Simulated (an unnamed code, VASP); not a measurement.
# AlP in two plane-wave programs, part 2 of 2

Aim: how closely do two programs agree when they are given the same cell, functional and k mesh? The cell is taken from a series of runs on this material, whose earlier steps may have relaxed, scaled, displaced or heated it; both programs get it as it stands. Other levels of theory on this material are compared in a session of their own.

VASP 6.6.1 and the unnamed code.

So far: Set-up; the unnamed code: zone-centre phonons, PBE; VASP: zone-centre phonons, PBE.

### Step 3. VASP: zone-centre phonons, PBE (continued)

Level of this step: PBE; plane waves and PAW (Al, P) (VASP).

Numbers of over 12 decimals in the logs are rounded to 6 here.

From OUTCAR (step 3):

```text
ion  position               nearest neighbor table
   1  0.333  0.667  0.410-   2 2.21   2 2.21   2 2.21
   2  0.667  0.333  0.410-   1 2.21   1 2.21   1 2.21

  LATTYP: Found a hexagonal cell.
 ALAT       =     3.8210205436
 C/A-ratio  =     6.3857285564

 Subroutine GETGRP returns: Found 12 space group operations
 (whereof  6 operations were pure point group operations)

The static configuration has the point symmetry C_3v.
 The point group associated with its full space group is D_3h.

 Found     12 irreducible k-points:

   k-points           NKPTS =     12   k-points in BZ     NKDIM =     12   number of bands    NBANDS=     10

   dimension x,y,z NGX =    28 NGY =   28 NGZ =  180
   dimension x,y,z NGXF=    56 NGYF=   56 NGZF=  360

   ENCUT  =  500.0 eV  36.75 Ry    6.06 a.u.   6.97  6.97 44.49*2*pi/ulx,y,z

   NELECT =       8.0000    total number of electrons

 k-points in reciprocal lattice and weights: Automatic mesh
   0.00000000  0.00000000  0.00000000       0.012
   0.11111111  0.00000000  0.00000000       0.074
   0.22222222 -0.00000000  0.00000000       0.074
   0.33333333  0.00000000  0.00000000       0.074
   0.44444444 -0.00000000  0.00000000       0.074
   0.11111111  0.11111111  0.00000000       0.074
   0.22222222  0.11111111  0.00000000       0.148
   0.33333333  0.11111111  0.00000000       0.148
   0.44444444  0.11111111  0.00000000       0.074
   0.22222222  0.22222222  0.00000000       0.074
   0.33333333  0.22222222  0.00000000       0.148
   0.33333333  0.33333333  0.00000000       0.025

 dipolmoment           0.000000      0.000000      0.000000 electrons x Angstroem

 average (electrostatic) potential at core
       1 -83.8219       2 -91.0272

  Total        3.0351837      3.0351837     -0.0053427      0.0000000      0.0000000     -0.0000000
  in kB       15.7621827     15.7621827     -0.0277455      0.0000000      0.0000000     -0.0000000
  external PRESSURE =      10.4988733 kB  Pullay stress =       0.0000000 kB

  energy-cutoff  :      500.00
  volume of cell :      308.52
      direct lattice vectors                 reciprocal lattice vectors
     3.821020544  0.000000000  0.000000000     0.261710187  0.151098447  0.000000000
    -1.910510272  3.309100859  0.000000000     0.000000000  0.302196894  0.000000000
     0.000000000  0.000000000 24.400000000     0.000000000  0.000000000  0.040983607

 POSITION                                       TOTAL-FORCE (eV/Angst)
 -----------------------------------------------------------------------------------
     -0.00000      2.20607     10.00000        -0.000000      0.000000     -0.000000
      1.91051      1.10303     10.00000         0.000000      0.000000      0.000000
 -----------------------------------------------------------------------------------
    total drift:                               -0.000000      0.000000      0.000003

 Eigenvectors and eigenvalues of the dynamical matrix
 ----------------------------------------------------

   1 f  =   17.782820 THz   111.732752 2PiTHz  593.171021 cm-1    73.543800 meV
             X         Y         Z           dx          dy          dz
     -0.000000  2.206067 10.000000     0.000000    0.731070    0.000000
      1.910510  1.103034 10.000000     0.000000   -0.682302    0.000000

   2 f  =   17.782820 THz   111.732752 2PiTHz  593.171021 cm-1    73.543800 meV
             X         Y         Z           dx          dy          dz
     -0.000000  2.206067 10.000000    -0.731070    0.000000    0.000000
      1.910510  1.103034 10.000000     0.682302   -0.000000    0.000000

   3 f  =    5.384522 THz    33.831948 2PiTHz  179.608313 cm-1    22.268583 meV
             X         Y         Z           dx          dy          dz
     -0.000000  2.206067 10.000000     0.000000    0.000000   -0.038363
      1.910510  1.103034 10.000000     0.000000    0.000000    0.999264

   4 f/i=    0.000262 THz     0.001647 2PiTHz    0.008742 cm-1     0.001084 meV
             X         Y         Z           dx          dy          dz
     -0.000000  2.206067 10.000000    -0.062054   -0.679474    0.000000
      1.910510  1.103034 10.000000    -0.066489   -0.728041    0.000000

   5 f/i=    0.000262 THz     0.001647 2PiTHz    0.008742 cm-1     0.001084 meV
             X         Y         Z           dx          dy          dz
     -0.000000  2.206067 10.000000    -0.679474    0.062054    0.000000
      1.910510  1.103034 10.000000    -0.728041    0.066489    0.000000

   6 f/i=    5.342728 THz    33.569347 2PiTHz  178.214209 cm-1    22.095736 meV
             X         Y         Z           dx          dy          dz
     -0.000000  2.206067 10.000000     0.000000    0.000000    0.999264
      1.910510  1.103034 10.000000     0.000000    0.000000    0.038363

 ELASTIC MODULI CONTR FROM IONIC RELAXATION (kBar)
 Direction    XX          YY          ZZ          XY          YZ          ZX
 --------------------------------------------------------------------------------
 XX         -77.2567     77.2567      0.0000      0.0000      0.0000      0.0000
 YY          77.2567    -77.2567     -0.0000     -0.0000      0.0000      0.0000
 ZZ           0.0000     -0.0000     -0.0000     -0.0000      0.0000      0.0000
 XY           0.0000     -0.0000     -0.0000    -77.2567      0.0000      0.0000
 YZ           0.0000      0.0000      0.0000      0.0000      0.0000      0.0000
 ZX           0.0000      0.0000      0.0000      0.0000      0.0000      0.0000
 --------------------------------------------------------------------------------

 vacuum level on the upper side and lower side of the slab         1.304         1.304
```

Energies printed during the response cycles are not total energies of the cell.

### Step 4. Side by side

Known differences besides the potentials themselves: fixed occupations in the unnamed code, narrow Gaussian smearing in VASP; the unnamed code cuts the interaction across the vacuum, VASP repeats the sheet with a dipole correction (LDIPOL); the cutoff is 420 eV in the unnamed code and 500 eV in VASP. Total energies have different zeros and are not compared.

The two programs side by side:

| quantity | unnamed code | VASP | difference |
| --- | --- | --- | --- |
| frequency 4 of the sorted lists (cm⁻¹) | 0.0 | 179.6 | -179.6 |

That frequency is where the two lists differ most. Here are all the zone-centre modes by rising frequency (cm⁻¹; imaginary ones negative). Three are rigid translations and should lie at zero:

```csv
program,modes
unnamed code,"-104.9, 0.0, 0.0, 0.0, 593.8, 593.8"
VASP,"-178.2, 0.0, 0.0, 179.6, 593.2, 593.2"
```

Not compared: the zone-centre modes one by one (VASP has an acoustic mode far from zero). Where the cell holds vacuum, a pressure given here is an average over it and none of the material.

### Step 5. What came out

```json
{
  "difference in frequency 4 of the sorted lists (zone-centre phonons, PBE)": "-180 cm⁻¹"
}
```

In words: The difference in frequency 4 of the sorted lists is -180 cm⁻¹ (zone-centre phonons, PBE). What causes the difference of the zone-centre phonons, PBE pair stays open here. 8 further pairs of this series are not shown here. Such differences can come from data sets, numerical settings and the points named under the comparisons, not from the functional's error against experiment.

### Rerun: the dipole correction in a response run

The input of VASP's phonon run of AlP at PBE with 154.26 Å³ of cell an atom combines linear response (IBRION = 8) with the dipole correction (LDIPOL). VASP doesn't warn of that, but in this version the combination can spoil the modes that move atoms along the normal. The modes show it: a free slab can be moved in any direction at no cost, so three of them must be zero, yet only two lie within 10 cm⁻¹ of zero.

The rerun leaves the dipole correction out. Changes to INCAR:

```diff
-LDIPOL = .TRUE.
-IDIPOL = 3
-DIPOL = 0.5 0.5 0.41
-LVHAR = .TRUE.
```

Before and after:

| run | LDIPOL |
| --- | --- |
| first run | on |
| rerun | off |
| finite displacements | on |

The modes in cm⁻¹, with imaginary ones negative and each column sorted, so that a row need not be the same vibration throughout:

| no. | first run | rerun | finite displacements | unnamed code, unchanged |
| --- | --- | --- | --- | --- |
| 1 | -178.2 | -107.8 | -105.4 | -104.9 |
| 2 | 0.0 | 0.0 | 0.0 | 0.0 |
| 3 | 0.0 | 0.0 | 0.0 | 0.0 |
| 4 | 179.6 | 0.2 | 0.2 | 0.0 |
| 5 | 593.2 | 593.2 | 593.2 | 593.8 |
| 6 | 593.2 | 593.2 | 593.2 | 593.8 |

Finite displacements (IBRION = 6) are an independent check, and do work with the dipole correction. Row by row, the rerun and that check differ by at most 2.4 cm⁻¹. The first run was on 2 MPI ranks of Intel Xeon Platinum 8488C (Sapphire Rapids), shared host. The new runs used another build of VASP 6.6.1, on 2 MPI ranks of AMD EPYC (Zen 3) in a virtual machine, shared host.

Row by row, the first run and the rerun differ most at no. 1 (-178.2 against -107.8 cm⁻¹) and no. 4 (179.6 against 0.2 cm⁻¹). Row by row, the rerun and the unnamed code differ by at most 2.9 cm⁻¹. The new values replace the first ones. The other numbers above are still those of the first settings.

[Lines on the potential files, build, host, timing and source positions are cut from VASP's logs without a mark.]

[Logs are printed without paths, hosts, clocks, repeated set-up lines and the standing remarks that a program may print on its own settings, such as how far it seeks lower states.]

[Hosts, paths, dates, database ids (printed as entryN), source tags and the programs' standing remarks are cut or masked in the printed files.]

[VASP runs that did not converge can be left out without a line of their own.]
